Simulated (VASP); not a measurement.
# KEu3 (Pm-3m) in VASP: single point with RPBE

Aim: the single point of KEu3 with RPBE.

Program: VASP 6.6.1. These are calculated values, not measurements. Logs are shortened: lines on timing, memory, paths and dates and some standing lists are left out, and cuts for length are marked.

### Step 1. The cell of the first run

Symmetry: Pm-3m, No. 221, cubic system. The conventional cell has a = 5.885 Å, b = 5.885 Å, c = 5.885 Å, α = 90.00°, β = 90.00°, γ = 90.00°. Within 5.5 Å of K (site symmetry m-3m) lie 12 Eu at 4.16 Å. Eu (site symmetry 4/mmm) has 4 K at 4.16 Å and 8 Eu at 4.16 Å within 5.5 Å.

### Step 2. Single point, RPBE, collinear spin, ferromagnetic start

INCAR reads:

```
SYSTEM = KEu3
PREC = Accurate
ENCUT = 520
EDIFF = 1E-6
ISMEAR = -1
SIGMA = 0.15
LREAL = .False.
LASPH = .True.
NELM = 150
ALGO = Normal
ISIF = 2
LWAVE = .False.
LCHARG = .False.
ISPIN = 2
MAGMOM = 0 4.9 4.9 4.9
LORBIT = 11
LMAXMIX = 6
GGA = RP
NBANDS = 42
```

KPOINTS reads:

```
regular mesh
0
Gamma
  4 4 4
  0 0 0
```

POSCAR reads:

```
KEu3
1.0
    5.8850400000      0.0000000000      0.0000000000
    0.0000000000      5.8850400000      0.0000000000
    0.0000000000      0.0000000000      5.8850400000
K Eu
1 3
Direct
    0.0000000000      0.0000000000      0.0000000000
    0.0000000000      0.5000000000      0.5000000000
    0.5000000000      0.0000000000      0.5000000000
    0.5000000000      0.5000000000      0.0000000000
```

Potentials or basis: VASP PAW PBE potentials, release 64 (K_sv, Eu).

Command:

```sh
cat potpaw_PBE.64/K_sv/POTCAR potpaw_PBE.64/Eu/POTCAR > POTCAR
mpirun -np 1 vasp_std > vasp.out
```

OUTCAR:

```text
SYSTEM = KEu3
   PREC = Accurate
   ENCUT = 520
   EDIFF = 1E-6
   ISMEAR = -1
   LREAL = .False.
   LASPH = .True.
   NELM = 150
   ISIF = 2
   ISPIN = 2
   LORBIT = 11
   GGA = RP

 ion  position               nearest neighbor table
   1  0.000  0.000  0.000-
   2  0.000  0.500  0.500-
   3  0.500  0.000  0.500-
   4  0.500  0.500  0.000-

  LATTYP: Found a simple cubic cell.
 ALAT       =     5.8850400000

  Lattice vectors:

 A1 = (   5.8850400000,   0.0000000000,   0.0000000000)
 A2 = (   0.0000000000,   5.8850400000,   0.0000000000)
 A3 = (   0.0000000000,   0.0000000000,   5.8850400000)

Analysis of symmetry for initial positions (statically):
=====================================================================
 Subroutine PRICEL returns:
 Original cell was already a primitive cell.

 Routine SETGRP: Setting up the symmetry group for a
 simple cubic supercell.

 Subroutine GETGRP returns: Found 48 space group operations
 (whereof 48 operations were pure point group operations)
 out of a pool of 48 trial point group operations.

The static configuration has the point symmetry O_h .

Analysis of symmetry for dynamics (positions and initial velocities):
=====================================================================
 Subroutine PRICEL returns:
 Original cell was already a primitive cell.

 Routine SETGRP: Setting up the symmetry group for a
 simple cubic supercell.

 Subroutine GETGRP returns: Found 48 space group operations
 (whereof 48 operations were pure point group operations)
 out of a pool of 48 trial point group operations.

The dynamic configuration has the point symmetry O_h .

Analysis of structural, dynamic, and magnetic symmetry:
=====================================================================
 Subroutine PRICEL returns:
 Original cell was already a primitive cell.

 Routine SETGRP: Setting up the symmetry group for a
 simple cubic supercell.

 Subroutine GETGRP returns: Found 48 space group operations
 (whereof 48 operations were pure point group operations)
 out of a pool of 48 trial point group operations.

The overall configuration has the point symmetry O_h .

 Subroutine INISYM returns: Found 48 space group operations
 (whereof 48 operations are pure point group operations),
 and found     1 'primitive' translations

----------------------------------------------------------------------------------------

                                     Primitive cell

  volume of cell :     203.8207

  direct lattice vectors                    reciprocal lattice vectors
     5.885040000  0.000000000  0.000000000     0.169922379  0.000000000  0.000000000
     0.000000000  5.885040000  0.000000000     0.000000000  0.169922379  0.000000000
     0.000000000  0.000000000  5.885040000     0.000000000  0.000000000  0.169922379

  length of vectors
     5.885040000  5.885040000  5.885040000     0.169922379  0.169922379  0.169922379

  position of ions in fractional coordinates (direct lattice)
     0.000000000  0.000000000  0.000000000
     0.000000000  0.500000000  0.500000000
     0.500000000  0.000000000  0.500000000
     0.500000000  0.500000000  0.000000000

  ion indices of the primitive-cell ions
   primitive index   ion index
                 1           1
                 2           2
                 3           3
                 4           4

----------------------------------------------------------------------------------------

 KPOINTS: regular mesh

Automatic generation of k-mesh.
 Grid dimensions read from file:
 generate k-points for:    4    4    4

 Generating k-lattice:

  Cartesian coordinates                     Fractional coordinates (reciprocal lattice)
     0.042480595  0.000000000  0.000000000     0.250000000  0.000000000  0.000000000
     0.000000000  0.042480595  0.000000000     0.000000000  0.250000000  0.000000000
     0.000000000  0.000000000  0.042480595     0.000000000  0.000000000  0.250000000

  Length of vectors
     0.042480595  0.042480595  0.042480595

  Shift w.r.t. Gamma in fractional coordinates (k-lattice)
     0.000000000  0.000000000  0.000000000

 Subroutine IBZKPT returns following result:
 ===========================================

 Found     10 irreducible k-points:

 Following reciprocal coordinates:
            Coordinates               Weight
  0.000000  0.000000  0.000000      1.000000
  0.250000  0.000000  0.000000      6.000000
  0.500000  0.000000  0.000000      3.000000
  0.250000  0.250000  0.000000     12.000000
  0.500000  0.250000  0.000000     12.000000
  0.500000  0.500000  0.000000      3.000000
  0.250000  0.250000  0.250000      8.000000
  0.500000  0.250000  0.250000     12.000000
  0.500000  0.500000  0.250000      6.000000
  0.500000  0.500000  0.500000      1.000000
   k-points           NKPTS =     10   k-points in BZ     NKDIM =     10   number of bands    NBANDS=     42
   number of dos      NEDOS =    301   number of ions     NIONS =      4
   total plane-waves  NPLWV = 110592
   dimension x,y,z NGX =    48 NGY =   48 NGZ =   48
   dimension x,y,z NGXF=    96 NGYF=   96 NGZF=   96
   ions per type =               1   3
   NGX,Y,Z   is equivalent  to a cutoff of  13.56, 13.56, 13.56 a.u.
   NGXF,Y,Z  is equivalent  to a cutoff of  27.12, 27.12, 27.12 a.u.
 SYSTEM =  KEu3
   PREC   = accura    normal or accurate (medium, high low for compatibility)
   ISTART =      0    job   : 0-new  1-cont  2-samecut
   ICHARG =      2    charge: 1-file 2-atom 10-const
   ISPIN  =      2    spin polarized calculation?
   LNONCOLLINEAR =      F non collinear calculations
   LSORBIT =      F    spin-orbit coupling
   LASPH  =      T    aspherical Exc in radial PAW
   ENCUT  =  520.0 eV  38.22 Ry    6.18 a.u.  10.94 10.94 10.94*2*pi/ulx,y,z
   NELM   =    150;   NELMIN=  2; NELMDL= -5     # of ELM steps
   EDIFF  = 0.1E-05   stopping-criterion for ELM
   LREAL  =      F    real-space projection
   EDIFFG = 0.1E-04   stopping-criterion for IOM
   NSW    =      0    number of steps for IOM
   IBRION =     -1    ionic relax: 0-MD 1-quasi-New 2-CG
   NFREE  =      0    steps in history (QN), initial steepest desc. (CG)
   ISIF   =      2    stress and relaxation
   ISYM   =      2    0-nonsym 1-usesym 2-fastsym
   POTIM  = 0.5000    time-step for ionic-motion
   TEBEG  =    0.0;   TEEND  =   0.0 temperature during run
   PSTRESS=    0.0 pullay stress
   NELECT =      60.0000    total number of electrons
   NUPDOWN=      -1.0000    fix difference up-down
   EMIN   =  10.00;   EMAX   =-10.00  energy-range for DOS
   EFERMI =   0.00;   METHOD = LEGACY
   ISMEAR =    -1;   SIGMA  =   0.15  broadening in eV -4-tet -1-fermi 0-gaus
   EFERMI_NEDOS =   21; number of points for ismear=-14 and -15
   IALGO  =     38    algorithm
   IMIX   =      4    mixing-type and parameters
     AMIX     =   0.40;   BMIX     =  1.00
     AMIX_MAG =   1.60;   BMIX_MAG =  1.00
  volume/ion in A,a.u.               =      50.96       343.86
  Fermi-wavevector in a.u.,A,eV,Ry     =   1.089037  2.057981 16.136521  1.186001
  Thomas-Fermi vector in A             =   2.225231
   LORBIT       =     11    0 simple, 1 ext, 2 COOP (PROOUT), +10 PAW based schemes
   GGA     = RP    functional components
   LHFCALC =     F    Hartree Fock is set to
   AEXX    =    0.0000 exact exchange contribution
   IVDW    =     0    specifies the selected vdW correction
   LEPSILON=     F    determine dielectric tensor
   LRPA    =     F    only Hartree local field effects (RPA)
 spin polarized calculation
  energy-cutoff  :      520.00
  volume of cell :      203.82
 maximum number of plane-waves:      5520
 NGX is ok and might be reduce to    48
   NGX = 21   NGY = 21   NGZ = 21

 number of electron      59.9999999 magnetization      22.2013191

 Free energy of the ion-electron system (eV)
  ---------------------------------------------------
  ext. energy  EPLUGINS =         0.00000000
  ---------------------------------------------------
  free energy    TOTEN  =       -34.17411476 eV

  energy without entropy =      -33.69776983  energy(sigma->0) =      -33.93594230

 E-fermi :   1.3891     XC(G=0):  -7.6047

 val. band max:        1.3758339837   @ k =   0.2500   0.2500   0.0000
 cond. band min:       1.4356934598   @ k =   0.5000   0.5000   0.2500
 fundamental gap:      0.0598594761
 Fermi energy:         1.3890658571

 spin component 1

 k-point     1 :       0.0000    0.0000    0.0000
  band No.  band energies     occupation
      1     -40.6877      1.00000
      2     -40.6749      1.00000
      3     -40.6749      1.00000
      4     -29.8269      1.00000
      5     -19.5285      1.00000
      6     -19.5285      1.00000
[... 439 lines left out ...]
     41       0.7727      0.98384
     42       1.3746      0.52412
 Fermi energy:         1.3890658571

 spin component 2

 k-point     1 :       0.0000    0.0000    0.0000
  band No.  band energies     occupation
      1     -37.4697      1.00000
      2     -37.4524      1.00000
      3     -37.4524      1.00000
      4     -29.8126      1.00000
      5     -17.2307      1.00000
      6     -17.2307      1.00000
[... 439 lines left out ...]
     41       5.4779      0.00000
     42       5.6190      0.00000

------------------------ aborting loop because EDIFF is reached ----------------------------------------

  FORCE on cell =-STRESS in cart. coord.  units (eV):
  Direction    XX          YY          ZZ          XY          YZ          ZX
  --------------------------------------------------------------------------------------
  -------------------------------------------------------------------------------------
  Total        0.5807569      0.5807569      0.5807569      0.0000000      0.0000000      0.0000000
  in kB        4.5651675      4.5651675      4.5651675      0.0000000      0.0000000      0.0000000
  external PRESSURE =       4.5651675 kB  Pullay stress =       0.0000000 kB

 VOLUME and BASIS-vectors are now :
 -----------------------------------------------------------------------------
  energy-cutoff  :      520.00
  volume of cell :      203.82
      direct lattice vectors                 reciprocal lattice vectors
     5.885040000  0.000000000  0.000000000     0.169922379  0.000000000  0.000000000
     0.000000000  5.885040000  0.000000000     0.000000000  0.169922379  0.000000000
     0.000000000  0.000000000  5.885040000     0.000000000  0.000000000  0.169922379

 POSITION                                       TOTAL-FORCE (eV/Angst)
 -----------------------------------------------------------------------------------
      0.00000      0.00000      0.00000         0.000000      0.000000      0.000000
      0.00000      2.94252      2.94252         0.000000      0.000000      0.000000
      2.94252      0.00000      2.94252         0.000000      0.000000      0.000000
      2.94252      2.94252      0.00000         0.000000      0.000000      0.000000
 -----------------------------------------------------------------------------------
    total drift:                                0.000000      0.000000     -0.000000

  FREE ENERGIE OF THE ION-ELECTRON SYSTEM (eV)
  ---------------------------------------------------
  free  energy   TOTEN  =       -34.1741147624 eV

  energy  without entropy=      -33.6977698292  energy(sigma->0) =      -33.93594230

 total charge

# of ion       s       p       d       f       tot
--------------------------------------------------
    1        1.992   5.589   0.025   0.000   7.605
    2        2.083   5.746   0.213   6.697  14.739
    3        2.083   5.746   0.213   6.697  14.739
    4        2.083   5.746   0.213   6.697  14.739
--------------------------------------------------
tot          8.242  22.827   0.663  20.091  51.823

 magnetization (x)

# of ion       s       p       d       f       tot
--------------------------------------------------
    1        0.002   0.006   0.005   0.000   0.013
    2       -0.000  -0.106   0.114   6.696   6.704
    3       -0.000  -0.106   0.114   6.696   6.704
    4       -0.000  -0.106   0.114   6.696   6.704
--------------------------------------------------
tot          0.001  -0.311   0.346  20.088  20.125
```

Run time: 15 min. Hardware: 1 thread of Intel Xeon Platinum 8488C (Sapphire Rapids), shared host; peak memory 0.47 GiB.

Results:

- Free energy: -34.1741 eV
- Pressure: 0.5 GPa
- Net moment: 22.20 μB per cell
- Site moments: K +0.01; Eu +6.70 μB
- Valence electrons inside the program's atomic spheres: K 7.61; Eu 14.74

Levels at points of the mesh, in eV from the Fermi level:
Spin up:
| k point | band 37 | band 38 | band 39 | band 40 | band 41 | band 42 |
| --- | --- | --- | --- | --- | --- | --- |
| (0.00, 0.00, 0.00) | -0.64 | -0.64 | -0.64 | -0.64 | -0.64 | -0.09 |
| (0.50, 0.00, 0.00) | -0.66 | -0.66 | -0.64 | -0.38 | 0.19 | 0.34 |
| (0.50, 0.50, 0.00) | -0.67 | -0.65 | -0.65 | -0.63 | -0.62 | 0.26 |
| (0.50, 0.50, 0.50) | -0.63 | -0.62 | -0.62 | -0.62 | -0.62 | -0.01 |
Spin down:
| k point | band 16 | band 17 | band 18 | band 19 | band 20 | band 21 | band 22 | band 23 |
| --- | --- | --- | --- | --- | --- | --- | --- | --- |
| (0.00, 0.00, 0.00) | -14.68 | -3.19 | -0.34 | -0.18 | -0.18 | 0.73 | 0.73 | 0.73 |
| (0.50, 0.00, 0.00) | -14.68 | -2.00 | -1.63 | 0.30 | 0.74 | 1.08 | 1.08 | 1.19 |
| (0.50, 0.50, 0.00) | -14.68 | -0.88 | -0.88 | -0.72 | -0.33 | 1.15 | 1.22 | 1.39 |
| (0.50, 0.50, 0.50) | -14.68 | -0.69 | -0.69 | -0.69 | -0.36 | 0.86 | 0.88 | 0.88 |

Caveat: the bands computed are all filled at some k points, so no gap is given; the PAW data sets were made with another functional, which shifts forces and pressure a little; spin-orbit coupling is left out, which moves the levels of the heavy elements; without U or exact exchange the f levels are misplaced, which can close gaps and shift moments and volumes. The state reached can hang on the start; a lower one may exist.

A second look at the settings:

There is a warning in the output of the VASP run above:

```
Your highest band is occupied at some k-points! Unless you are
performing a calculation for an insulator or semiconductor, without
unoccupied bands, you have included TOO FEW BANDS!! Please increase
the parameter NBANDS in file INCAR to ensure that the highest band
is unoccupied at all k-points. It is always recommended to include
a few unoccupied bands to accelerate the convergence of
molecular-dynamics runs (even for insulators or semiconductors),
since the presence of unoccupied bands improves wavefunction
prediction and helps to suppress 'band-crossings'.
```

With 42 bands the highest one wasn't always empty. A run without an empty band can't tell whether further states should be occupied, and if they should, its results are off.

The run was repeated with this line in the INCAR, and nothing else changed:

```
NBANDS = 59
```

The warning no longer appears.

|  | first run | second run |
| --- | --- | --- |
| energy per atom, σ → 0 (eV) | -8.4840 | -8.4809 |
| pressure (GPa) | 0.46 | 0.35 |
| size of the cell's net moment (μB) | 22.20 | 22.82 |

With the change the net moment rises by 0.62 μB and the energy per atom rises by 0.0031 eV. As far as this setting goes, the second run's values are the better ones. The other settings and the input cell are as before, and weren't tested.

Both runs used VASP 6.6.1, the later one in a build with local bug fixes that don't change this comparison. The second took 6.5 min on one core of an Intel Xeon 6975P-C, on a shared host.
